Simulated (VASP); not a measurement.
Crystal: Mg.

```
Mg
1.0
     2.40133    0.00000    0.00000
    -1.20066    2.07961    0.00000
     0.00000    0.00000    2.21171
Mg
1
Direct
  0.00000 0.00000 0.00000
```

This cell differs from its parent crystal: volume scaled by 0.43.

Base run:

| Quantity | Value |
| --- | --- |
| Program | VASP 6.6.1 |
| Functional | PBE |
| Potentials or basis | VASP PAW PBE potentials, release 64 (Mg) |
| Cutoff | 520 eV |
| k mesh | 14 × 14 × 13 |
| Occupations | fermi-dirac, width 0.1 eV |
| Spin | no spin polarisation |

Its results: band gap on the k mesh zero (band 1 reaches 11.62 eV, above the bottom of band 2 at 6.22 eV); pressure 110.0 GPa.

Q: The run is repeated on the same cell with these changes: potentials or basis from VASP PAW PBE potentials, release 64 (Mg) to VASP PAW PBE potentials, release 64 (Mg_sv); cutoff from 520 eV to 600 eV; further incar settings from ALGO = Normal; EDIFF = 1e-07; NBANDS = 7 to ALGO = Normal; EDIFF = 1e-06; NBANDS = 11; valence electrons from 2 to 10. What comes out?

A: Band gap on the k mesh zero (band 5 reaches 11.10 eV, above the bottom of band 6 at 5.71 eV); pressure 108.2 GPa.

Caveats: the cutoff is under 1.25 times the usual one of these potentials, so pressure, stress and relaxed cells hold a basis-set (Pulay) error (some runs).

Follow-up:

A setting needs another look in one of the VASP runs behind these results (Mg, PBE, 14×14×13 mesh, Mg_sv). ENCUT = 600 eV leaves little margin over the default cutoff (ENMAX) of the Mg_sv potential. An incomplete basis shows most in the stress, where it acts as a false pressure (Pulay stress), and so also in a relaxed cell. The usual choice for stresses is about 1.3 times the largest ENMAX.

The run was repeated with this line in the INCAR, and nothing else changed:

```
ENCUT = 650
```

|  | first run | second run |
| --- | --- | --- |
| pressure (GPa) | 108.24 | 107.38 |

With the change the pressure falls by 0.86 GPa. As far as this setting goes, the second run's values are the better ones. The other settings and the input cell are as before, and weren't tested.

Both runs used VASP 6.6.1, the later one in a build with local bug fixes that don't change this comparison. The second took 6.4 s on one core of an Intel Xeon 6975P-C, on a shared host.

The runs were started with `mpirun -np 1 vasp_std > vasp.out`.
